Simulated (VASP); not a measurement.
# BaTe: band edges, masses and strain, part 3 of 6

Wanted: where the band edges of BaTe lie, how heavy the carriers are and how strain moves the gap. The start is a computed cell from the Materials Project.

VASP 6.6.1, plane waves and PAW; the level of theory is named at each step.

So far, least gap on mesh and path (eV): step 3 (bands on a dense mesh, LDA) 0.667; step 5 (bands with spin-orbit coupling, LDA, spin-orbit coupling) 0.624.

## Step 7: Dielectric tensor, Born charges and zone-centre modes

This step: LDA; plane waves and PAW (Ba_sv, Te) (VASP 6.6.1).

Perturbation theory gives the screening, the Born charges and the zone-centre modes; it wants a tight threshold.

File INCAR:

```
SYSTEM = BaTe
PREC = Accurate
ENCUT = 400
EDIFF = 1E-08
NELM = 100
ISMEAR = 0
SIGMA = 0.02
LREAL = .FALSE.
ALGO = Normal
GGA = CA
NBANDS = 14
LORBIT = 11
LWAVE = .FALSE.
LCHARG = .FALSE.
KPAR = 4
IBRION = 8
LEPSILON = .TRUE.
```

File POSCAR:

```
BaTe
1.0
    4.2624660000      0.0000000000      0.0000000000
    0.0000000000      4.2624660000      0.0000000000
    0.0000000000      0.0000000000      4.2624660000
Ba Te
1 1
Direct
    0.0000000000      0.0000000000      0.0000000000
    0.5000000000      0.5000000000      0.5000000000
```

File KPOINTS:

```
Automatic mesh
0
Gamma
10 10 10
0 0 0
```

PAW data sets: Ba_sv and Te (LDA family, release 64).

Run with:

```
mpirun -np 4 vasp_std
```

Output:

```text
[... set-up lines as in an earlier step ...]
 entering main loop
       N       E                     dE             d eps       ncg     rms          rms(c)
DAV:   1     0.665365276255E+02    0.66537E+02   -0.55738E+03  1568   0.786E+02
DAV:   2    -0.574663332631E+01   -0.72283E+02   -0.67631E+02  2022   0.151E+02
DAV:   3    -0.938400516843E+01   -0.36374E+01   -0.36154E+01  2210   0.354E+01
DAV:   4    -0.946634780030E+01   -0.82343E-01   -0.82322E-01  1950   0.560E+00
DAV:   5    -0.946843540452E+01   -0.20876E-02   -0.20875E-02  2308   0.719E-01    0.369E+00
DAV:   6    -0.933702772365E+01    0.13141E+00   -0.11781E-01  1946   0.199E+00    0.232E+00
DAV:   7    -0.931695592977E+01    0.20072E-01   -0.85291E-02  2084   0.164E+00    0.706E-01
DAV:   8    -0.931631463469E+01    0.64130E-03   -0.16078E-02  1754   0.668E-01    0.165E-01
DAV:   9    -0.931629317059E+01    0.21464E-04   -0.12997E-03  1898   0.219E-01    0.677E-02
DAV:  10    -0.931618715673E+01    0.10601E-03   -0.27605E-04  1808   0.109E-01    0.162E-02
DAV:  11    -0.931619567184E+01   -0.85151E-05   -0.69526E-05  1982   0.404E-02    0.172E-02
DAV:  12    -0.931618888553E+01    0.67863E-05   -0.16634E-05  1874   0.219E-02    0.315E-03
DAV:  13    -0.931618890030E+01   -0.14771E-07   -0.10592E-06  1970   0.512E-03    0.173E-03
DAV:  14    -0.931618887047E+01    0.29836E-07   -0.81791E-08  2104   0.127E-03    0.923E-04
DAV:  15    -0.931618887181E+01   -0.13400E-08   -0.13032E-08  1496   0.590E-04
   1 F= -.93161889E+01 E0= -.93161889E+01  d E =-.362885E-30
 Linear response reoptimize wavefunctions to high precision
DAV:   1    -0.931618887166E+01    0.15041E-09   -0.98625E-10  1428   0.217E-04
DAV:   2    -0.931618887169E+01   -0.28649E-10   -0.11992E-10   976   0.677E-05
 Linear response G [H, r] |phi>, progress :
  Direction:   1
       N       E                     dE             d eps       ncg     rms
RMM:   1    -0.556610087356E+02   -0.55661E+02    0.51877E+02  3424   0.835E+01
RMM:   2    -0.582678893655E+02   -0.26069E+01   -0.16545E+01  2999   0.179E+01
RMM:   3    -0.586820091525E+02   -0.41412E+00   -0.38379E+00  3336   0.596E+00
[... 12 lines left out ...]
RMM:  16    -0.587543269522E+02   -0.49790E-08    0.55430E-06  1929   0.273E-04
RMM:  17    -0.587543269449E+02    0.73340E-08    0.15987E-06  1672   0.247E-04
RMM:  18    -0.587543269366E+02    0.82592E-08    0.13571E-06  1456   0.238E-04
RMM:  19    -0.587543269292E+02    0.73626E-08    0.29147E-07  1297   0.235E-04
RMM:  20    -0.587543269313E+02   -0.20057E-08    0.78295E-07  1205   0.234E-04
 Linear response G [H, r] |phi>, progress :
  Direction:   2
       N       E                     dE             d eps       ncg     rms
RMM:   1    -0.615523360263E+02   -0.61552E+02    0.45909E+02  3466   0.821E+01
RMM:   2    -0.630646184309E+02   -0.15123E+01   -0.12868E+01  2914   0.160E+01
RMM:   3    -0.634453048383E+02   -0.38069E+00   -0.36025E+00  3336   0.553E+00
RMM:   4    -0.634773534580E+02   -0.32049E-01   -0.68864E-01  3491   0.204E+00
RMM:   5    -0.634876147376E+02   -0.10261E-01   -0.12526E-01  3519   0.780E-01
RMM:   6    -0.634883524871E+02   -0.73775E-03   -0.29161E-02  3559   0.292E-01
RMM:   7    -0.634888043924E+02   -0.45191E-03    0.15901E-02  3507   0.113E-01
RMM:   8    -0.634888683100E+02   -0.63918E-04   -0.25004E-03  3545   0.451E-02
RMM:   9    -0.634888679932E+02    0.31679E-06   -0.24777E-03  3464   0.191E-02
RMM:  10    -0.634888619100E+02    0.60832E-05   -0.17127E-03  3325   0.806E-03
RMM:  11    -0.634888587192E+02    0.31907E-05    0.29995E-05  3183   0.361E-03
RMM:  12    -0.634888606518E+02   -0.19325E-05   -0.28452E-04  2940   0.170E-03
RMM:  13    -0.634888590885E+02    0.15632E-05   -0.36581E-05  2689   0.892E-04
RMM:  14    -0.634888592872E+02   -0.19866E-06   -0.83506E-06  2484   0.539E-04
RMM:  15    -0.634888591474E+02    0.13979E-06    0.65827E-06  2292   0.385E-04
RMM:  16    -0.634888592279E+02   -0.80512E-07   -0.69841E-06  2002   0.320E-04
RMM:  17    -0.634888591807E+02    0.47207E-07   -0.20144E-06  1798   0.292E-04
RMM:  18    -0.634888592381E+02   -0.57428E-07   -0.46827E-06  1582   0.282E-04
RMM:  19    -0.634888592206E+02    0.17540E-07   -0.52385E-06  1404   0.278E-04
RMM:  20    -0.634888592274E+02   -0.67777E-08   -0.22034E-06  1275   0.277E-04
 Linear response G [H, r] |phi>, progress :
  Direction:   3
       N       E                     dE             d eps       ncg     rms
RMM:   1    -0.732049119854E+02   -0.73205E+02    0.37051E+02  3370   0.811E+01
RMM:   2    -0.771199305722E+02   -0.39150E+01   -0.98549E+00  2749   0.144E+01
RMM:   3    -0.774443684743E+02   -0.32444E+00   -0.20546E+00  3065   0.441E+00
RMM:   4    -0.774705311867E+02   -0.26163E-01   -0.32280E-01  3239   0.150E+00
RMM:   5    -0.774805703222E+02   -0.10039E-01   -0.57436E-02  3287   0.543E-01
RMM:   6    -0.774813284715E+02   -0.75815E-03   -0.16371E-02  3323   0.186E-01
RMM:   7    -0.774814946374E+02   -0.16617E-03    0.55044E-02  3198   0.689E-02
RMM:   8    -0.774814752483E+02    0.19389E-04   -0.18602E-02  3172   0.274E-02
RMM:   9    -0.774814604804E+02    0.14768E-04   -0.23187E-03  3034   0.110E-02
RMM:  10    -0.774814648284E+02   -0.43479E-05   -0.41494E-03  2881   0.468E-03
RMM:  11    -0.774814626736E+02    0.21548E-05   -0.20600E-04  2736   0.205E-03
RMM:  12    -0.774814640076E+02   -0.13341E-05   -0.10142E-03  2499   0.101E-03
RMM:  13    -0.774814625769E+02    0.14307E-05   -0.17671E-04  2307   0.566E-04
RMM:  14    -0.774814629409E+02   -0.36397E-06   -0.14974E-04  2047   0.379E-04
RMM:  15    -0.774814627790E+02    0.16188E-06   -0.25143E-06  1797   0.304E-04
RMM:  16    -0.774814628541E+02   -0.75110E-07   -0.39252E-05  1567   0.276E-04
RMM:  17    -0.774814628195E+02    0.34621E-07    0.13607E-06  1430   0.263E-04
[...]
RMM:  13    -0.286038672128E+01   -0.39958E-08   -0.88525E-07  1314   0.538E-05
RMM:  14    -0.286038672175E+01   -0.47814E-09   -0.37850E-08  1068   0.528E-05
 change of polarisation eV/A/(eV/A) component  3 :    -0.026     0.761     5.721
 dielectric tensor                  component  3 :    -0.060     1.778    14.367
 Linear response to external field, progress :
  Direction:   1
       N       E                     dE             d eps       ncg     rms          rms(c)
RMM:   1    -0.167569416309E+01   -0.16757E+01   -0.73616E+00  8158   0.416E+00
RMM:   2    -0.186917908806E+01   -0.19348E+00   -0.14145E-01  6820   0.114E+00    0.240E+00
RMM:   3    -0.175806675214E+01    0.11111E+00   -0.15254E-01  6355   0.151E+00    0.121E+00
RMM:   4    -0.179583910023E+01   -0.37772E-01   -0.12869E-01  6204   0.145E+00    0.246E-01
RMM:   5    -0.182641663301E+01   -0.30578E-01   -0.12738E-02  7170   0.406E-01    0.491E-02
RMM:   6    -0.182712870886E+01   -0.71208E-03   -0.20441E-03  7138   0.112E-01    0.182E-02
RMM:   7    -0.182756931724E+01   -0.44061E-03   -0.21905E-04  7338   0.354E-02    0.118E-02
RMM:   8    -0.182773849405E+01   -0.16918E-03   -0.18493E-04  6952   0.180E-02    0.294E-03
RMM:   9    -0.182776259983E+01   -0.24106E-04   -0.44352E-05  7482   0.667E-03    0.129E-03
RMM:  10    -0.182777102781E+01   -0.84280E-05   -0.17368E-05  7900   0.230E-03    0.759E-04
RMM:  11    -0.182776476210E+01    0.62657E-05   -0.10525E-05  7320   0.785E-04    0.679E-05
RMM:  12    -0.182776534192E+01   -0.57983E-06   -0.77049E-07  7057   0.320E-04    0.283E-05
RMM:  13    -0.182776504011E+01    0.30181E-06   -0.17689E-06  5016   0.131E-04    0.113E-05
RMM:  14    -0.182776469469E+01    0.34542E-06    0.45327E-08  3929   0.739E-05    0.534E-06
 change of polarisation eV/A/(eV/A) component  1 :     3.399    -0.071     0.195
 dielectric tensor                  component  1 :     8.942    -0.167     0.457
 Linear response to external field, progress :
  Direction:   2
       N       E                     dE             d eps       ncg     rms          rms(c)
RMM:   1    -0.167577806739E+01   -0.16758E+01   -0.73625E+00  8157   0.416E+00
RMM:   2    -0.186933804597E+01   -0.19356E+00   -0.14324E-01  6821   0.114E+00    0.240E+00
RMM:   3    -0.175807144514E+01    0.11127E+00   -0.15221E-01  6352   0.151E+00    0.121E+00
RMM:   4    -0.179584110460E+01   -0.37770E-01   -0.12866E-01  6195   0.145E+00    0.246E-01
RMM:   5    -0.182640252759E+01   -0.30561E-01   -0.12765E-02  7160   0.406E-01    0.485E-02
RMM:   6    -0.182713632438E+01   -0.73380E-03   -0.20593E-03  7140   0.112E-01    0.181E-02
RMM:   7    -0.182756766133E+01   -0.43134E-03   -0.27254E-04  7335   0.355E-02    0.118E-02
RMM:   8    -0.182773944749E+01   -0.17179E-03   -0.19485E-04  6953   0.181E-02    0.289E-03
RMM:   9    -0.182776335123E+01   -0.23904E-04   -0.62601E-05  7433   0.670E-03    0.133E-03
RMM:  10    -0.182777135967E+01   -0.80084E-05   -0.22333E-05  7919   0.232E-03    0.777E-04
RMM:  11    -0.182776489825E+01    0.64614E-05   -0.11185E-05  7247   0.799E-04    0.770E-05
RMM:  12    -0.182776535006E+01   -0.45181E-06   -0.18203E-06  7074   0.323E-04    0.248E-05
RMM:  13    -0.182776497928E+01    0.37078E-06   -0.19850E-06  4990   0.133E-04    0.107E-05
RMM:  14    -0.182776472771E+01    0.25157E-06   -0.91372E-08  3961   0.757E-05    0.354E-06
 change of polarisation eV/A/(eV/A) component  2 :    -0.069     3.399     0.193
 dielectric tensor                  component  2 :    -0.162     8.942     0.452
 Linear response to external field, progress :
  Direction:   3
       N       E                     dE             d eps       ncg     rms          rms(c)
RMM:   1    -0.167573826105E+01   -0.16757E+01   -0.73621E+00  8154   0.416E+00
RMM:   2    -0.186925383384E+01   -0.19352E+00   -0.14202E-01  6814   0.114E+00    0.240E+00
RMM:   3    -0.175808044569E+01    0.11117E+00   -0.15244E-01  6343   0.151E+00    0.121E+00
RMM:   4    -0.179586847868E+01   -0.37788E-01   -0.12899E-01  6204   0.145E+00    0.246E-01
RMM:   5    -0.182638962433E+01   -0.30521E-01   -0.12787E-02  7165   0.407E-01    0.481E-02
RMM:   6    -0.182714006124E+01   -0.75044E-03   -0.20641E-03  7144   0.113E-01    0.183E-02
RMM:   7    -0.182756007843E+01   -0.42002E-03   -0.18656E-04  7324   0.356E-02    0.119E-02
RMM:   8    -0.182774671795E+01   -0.18664E-03   -0.20594E-04  6959   0.183E-02    0.297E-03
RMM:   9    -0.182776320847E+01   -0.16491E-04   -0.48646E-05  7442   0.675E-03    0.132E-03
RMM:  10    -0.182777115657E+01   -0.79481E-05   -0.21167E-05  7888   0.236E-03    0.793E-04
RMM:  11    -0.182776478065E+01    0.63759E-05   -0.12536E-05  7271   0.812E-04    0.817E-05
RMM:  12    -0.182776527704E+01   -0.49640E-06   -0.14210E-06  7111   0.330E-04    0.299E-05
RMM:  13    -0.182776501730E+01    0.25974E-06   -0.20432E-06  5065   0.136E-04    0.120E-05
RMM:  14    -0.182776477512E+01    0.24218E-06   -0.17122E-07  4050   0.752E-05    0.332E-06
 change of polarisation eV/A/(eV/A) component  3 :     0.058     0.066     3.399
 dielectric tensor                  component  3 :     0.135     0.155     8.942
 Linear response DOF=           2
 Linear response progress:
  Degree of freedom:   1/  2
       N       E                     dE             d eps       ncg     rms          rms(c)
RMM:   1    -0.194191639263E+00   -0.19419E+00    0.22094E-01  5962   0.269E+00
RMM:   2    -0.199944328753E+00   -0.57527E-02   -0.25600E-02  6024   0.601E-01    0.867E-02
RMM:   3    -0.200825709219E+00   -0.88138E-03   -0.19257E-03  7047   0.169E-01    0.602E-02
RMM:   4    -0.201101930130E+00   -0.27622E-03   -0.15595E-04  6581   0.716E-02    0.109E-02
RMM:   5    -0.201193772955E+00   -0.91843E-04   -0.12521E-05  7242   0.155E-02    0.501E-03
RMM:   6    -0.201250431354E+00   -0.56658E-04   -0.15778E-06  7171   0.596E-03    0.767E-04
RMM:   7    -0.201257717972E+00   -0.72866E-05   -0.24511E-07  7423   0.178E-03    0.269E-04
RMM:   8    -0.201254499626E+00    0.32183E-05   -0.68372E-08  7312   0.736E-04    0.984E-05
RMM:   9    -0.201255143002E+00   -0.64338E-06    0.27782E-08  8017   0.255E-04    0.503E-05
RMM:  10    -0.201255214475E+00   -0.71473E-07   -0.16772E-08  7755   0.115E-04    0.828E-06
RMM:  11    -0.201255295639E+00   -0.81164E-07    0.27273E-09  7672   0.570E-05    0.557E-06
RMM:  12    -0.201255264516E+00    0.31123E-07   -0.44278E-09  7819   0.298E-05    0.150E-06
RMM:  13    -0.201255261902E+00    0.26138E-08    0.31537E-09  7303   0.162E-05    0.137E-06
 first order change of Fermi-energy  -0.42435E-03
 force on displaced ion       1 direction 1 :  -0.663  -0.000   0.000
 Born effective charge ion    1 direction 1 :   3.145   0.000   0.000
 Linear response progress:
  Degree of freedom:   2/  2
       N       E                     dE             d eps       ncg     rms          rms(c)
RMM:   1    -0.517496662049E-01   -0.51750E-01    0.49603E-02  7940   0.781E-01
RMM:   2    -0.516568236023E-01    0.92843E-04   -0.20453E-03  6398   0.193E-01    0.473E-02
RMM:   3    -0.518679736711E-01   -0.21115E-03   -0.24161E-04  6195   0.598E-02    0.358E-02
RMM:   4    -0.521497999597E-01   -0.28183E-03   -0.79662E-05  6046   0.351E-02    0.776E-03
RMM:   5    -0.522040292668E-01   -0.54229E-04   -0.76636E-06  6736   0.105E-02    0.538E-03
RMM:   6    -0.522127848114E-01   -0.87555E-05   -0.10282E-06  6439   0.456E-03    0.126E-03
RMM:   7    -0.522143355158E-01   -0.15507E-05   -0.72269E-08  6970   0.127E-03    0.217E-04
RMM:   8    -0.522129638972E-01    0.13716E-05    0.14344E-06  7435   0.388E-04    0.135E-04
RMM:   9    -0.522126758235E-01    0.28807E-06   -0.15402E-07  7629   0.129E-04    0.872E-05
RMM:  10    -0.522127254526E-01   -0.49629E-07    0.57468E-07  7269   0.525E-05    0.152E-05
RMM:  11    -0.522127115817E-01    0.13871E-07   -0.15824E-07  7329   0.240E-05    0.195E-06
RMM:  12    -0.522127090371E-01    0.25446E-08    0.64879E-08  7236   0.114E-05    0.296E-06
 first order change of Fermi-energy   0.13973E-02
 force on displaced ion       2 direction 1 :  -0.655  -0.000   0.000
 Born effective charge ion    2 direction 1 :  -3.167   0.000   0.000
 Born effective charges drift removed
 Linear response finished
```

It took 4.4 min on 4 MPI ranks of Intel Xeon Platinum 8488C (Sapphire Rapids), shared host; peak memory 1.5 GiB; 18 min of CPU time.

OUTCAR, selected parts (step 7):

```text
   k-points           NKPTS =     56   k-points in BZ     NKDIM =     56   number of bands    NBANDS=     14

   NELECT =      16.0000    total number of electrons

  Total       -1.3931459     -1.3931459     -1.3931459     -0.0000000     -0.0000000      0.0000000
  in kB      -28.8220188    -28.8220188    -28.8220188     -0.0000000     -0.0000000      0.0000000
  external PRESSURE =     -28.8220188 kB  Pullay stress =       0.0000000 kB

 MACROSCOPIC STATIC DIELECTRIC TENSOR (including local field effects in DFT)
 ------------------------------------------------------
           8.941804    -0.000000    -0.000000
          -0.000000     8.941804    -0.000000
           0.000000     0.000000     8.941804
 ------------------------------------------------------

 PIEZOELECTRIC TENSOR (including local field effects)  for field in x, y, z        (C/m^2)
          XX          YY          ZZ          XY          YZ          ZX
  --------------------------------------------------------------------------------
  x     0.00000     0.00000     0.00000     0.00000     0.00000     0.00000
  y     0.00000     0.00000     0.00000     0.00000     0.00000     0.00000
  z     0.00000     0.00000     0.00000     0.00000     0.00000     0.00000

 BORN EFFECTIVE CHARGES (including local field effects) (in |e|, cummulative output)
 ---------------------------------------------------------------------------------
 ion    1
    1     3.15590    -0.00000     0.00000
    2    -0.00000     3.15590     0.00000
    3     0.00000     0.00000     3.15590
 ion    2
    1    -3.15590     0.00000    -0.00000
    2     0.00000    -3.15590    -0.00000
    3    -0.00000    -0.00000    -3.15590

 Eigenvectors and eigenvalues of the dynamical matrix
 ----------------------------------------------------

   1 f  =    1.560324 THz     9.803802 2PiTHz   52.046794 cm-1     6.452977 meV
             X         Y         Z           dx          dy          dz
      0.000000  0.000000  0.000000    -0.627781    0.015185    0.300409
      2.131233  2.131233  2.131233     0.647443   -0.015661   -0.309817

   2 f  =    1.560324 THz     9.803802 2PiTHz   52.046794 cm-1     6.452977 meV
             X         Y         Z           dx          dy          dz
      0.000000  0.000000  0.000000    -0.107852   -0.660370   -0.192003
      2.131233  2.131233  2.131233     0.111230    0.681052    0.198017

   3 f  =    1.560324 THz     9.803802 2PiTHz   52.046794 cm-1     6.452977 meV
             X         Y         Z           dx          dy          dz
      0.000000  0.000000  0.000000     0.280792   -0.219697    0.597892
      2.131233  2.131233  2.131233    -0.289586    0.226578   -0.616617

   4 f/i=    0.004595 THz     0.028874 2PiTHz    0.153286 cm-1     0.019005 meV
             X         Y         Z           dx          dy          dz
      0.000000  0.000000  0.000000     0.293819   -0.641263   -0.133668
      2.131233  2.131233  2.131233     0.284896   -0.621789   -0.129609

   5 f/i=    0.004595 THz     0.028874 2PiTHz    0.153286 cm-1     0.019005 meV
             X         Y         Z           dx          dy          dz
      0.000000  0.000000  0.000000    -0.646129   -0.259631   -0.174708
      2.131233  2.131233  2.131233    -0.626508   -0.251747   -0.169403

   6 f/i=    0.004595 THz     0.028874 2PiTHz    0.153286 cm-1     0.019005 meV
             X         Y         Z           dx          dy          dz
      0.000000  0.000000  0.000000    -0.107713   -0.191802    0.683392
      2.131233  2.131233  2.131233    -0.104442   -0.185977    0.662639

 MACROSCOPIC STATIC DIELECTRIC TENSOR IONIC CONTRIBUTION
 ------------------------------------------------------
          35.312115    -0.000000     0.000000
          -0.000000    35.312115     0.000000
           0.000000     0.000000    35.312115
 ------------------------------------------------------

 ELASTIC MODULI CONTR FROM IONIC RELAXATION (kBar)
 Direction    XX          YY          ZZ          XY          YZ          ZX
 --------------------------------------------------------------------------------
 XX           0.0000      0.0000      0.0000      0.0000      0.0000      0.0000
 YY           0.0000      0.0000      0.0000      0.0000      0.0000      0.0000
 ZZ           0.0000      0.0000      0.0000      0.0000      0.0000      0.0000
 XY           0.0000      0.0000      0.0000      0.0000      0.0000      0.0000
 YZ           0.0000      0.0000      0.0000      0.0000      0.0000      0.0000
 ZX           0.0000      0.0000      0.0000      0.0000      0.0000      0.0000
 --------------------------------------------------------------------------------

 PIEZOELECTRIC TENSOR IONIC CONTR  for field in x, y, z        (C/m^2)
          XX          YY          ZZ          XY          YZ          ZX
  --------------------------------------------------------------------------------
  x     0.00000     0.00000     0.00000     0.00000     0.00000     0.00000
  y     0.00000     0.00000     0.00000     0.00000     0.00000     0.00000
  z     0.00000     0.00000     0.00000     0.00000     0.00000     0.00000

[... 8 parts as in an earlier step ...]

[... 3 further parts left out ...]
```

Energies printed during the response cycles are not total energies of the cell. With a direct gap this small, the dielectric response converges slowly with the mesh, so tensor and charges are uncertain; a mesh that holds the point of the least gap tends to give too large a tensor.

Numbers from this step:

```
bands                          : 14
irreducible k-points           : 56
pressure of the cell           : -2.882 GPa
largest force of the cell      : 0 eV/Å
Fermi energy                   : 3.767 eV
least direct gap at k          : 0.5, 0.5, 0
gap on the k-mesh              : 0.6673 eV
least direct gap on the k-mesh : 0.8431 eV
```

Electronic dielectric tensor with local fields:

```
8.94 0.00 0.00
0.00 8.94 0.00
0.00 0.00 8.94
```

Ionic part of the static dielectric tensor:

```
35.31  0.00  0.00
 0.00 35.31  0.00
 0.00  0.00 35.31
```

Born effective charge (e), principal values of the symmetric part by kind of site:

```csv
atom,atoms with these values,low,middle,high,mean
Ba1,1,3.16,3.16,3.16,3.16
Te2,1,-3.16,-3.16,-3.16,-3.16
```

In full for Te2:

```
-3.16  0.00  0.00
 0.00 -3.16  0.00
 0.00  0.00 -3.16
```

## Going back: too coarse a k mesh for the dielectric tensor

The dielectric tensor of the phonon run in step 7 comes from a 10×10×10 mesh. It converges far more slowly with the k mesh than the energy does, because the transitions with the least energy weigh most and often lie in a small part of the zone. VASP doesn't warn of that, so only denser meshes can show it.

The rerun has a denser mesh (without the modes, to save time). Changes to INCAR:

```diff
-IBRION = 8
```

KPOINTS:

```
Automatic mesh
0
Gamma
20 20 20
0 0 0
```

The runs side by side:

| run | k mesh | ε∞ xx | Born charge xx of the first Ba (e) | Born charge xx of the first Te (e) | wall time |
| --- | --- | --- | --- | --- | --- |
| first run | 10×10×10 | 8.942 | 3.156 | -3.156 | 4.4 min |
| the same again | 10×10×10 | 8.942 | 3.156 | -3.156 | 2.2 min |
| test | 15×15×15 | 8.666 | 3.115 | -3.115 | 3.3 min |
| rerun | 20×20×20 | 8.618 | 3.109 | -3.109 | 8.9 min |

The last two rows agree within 0.049 in ε∞ and 0.006 e, so these results are converged in this setting to about that. The first run was on 4 MPI ranks of Intel Xeon Platinum 8488C (Sapphire Rapids), shared host. The new runs used another build of VASP 6.6.1, on 4 MPI ranks of AMD EPYC (Zen 3) in a virtual machine, shared host.

ε∞ xx goes from 8.942 to 8.618 (-3.6 %). The new values replace the first ones. The other numbers above are still those of the first settings.

(Part 3 of 6 ends here.)

[Lines on the potential files, build, host, timing and source positions are cut from VASP's logs without a mark.]

[Logs are printed without paths, hosts, clocks, repeated set-up lines and the standing remarks that a program may print on its own settings, such as how far it seeks lower states.]

[Hosts, paths, dates, database ids (printed as entryN), source tags and the programs' standing remarks are cut or masked in the printed files.]

[In band tables of VASP the shares of atoms and orbitals are scaled to a sum of 1 inside the atoms' spheres.]
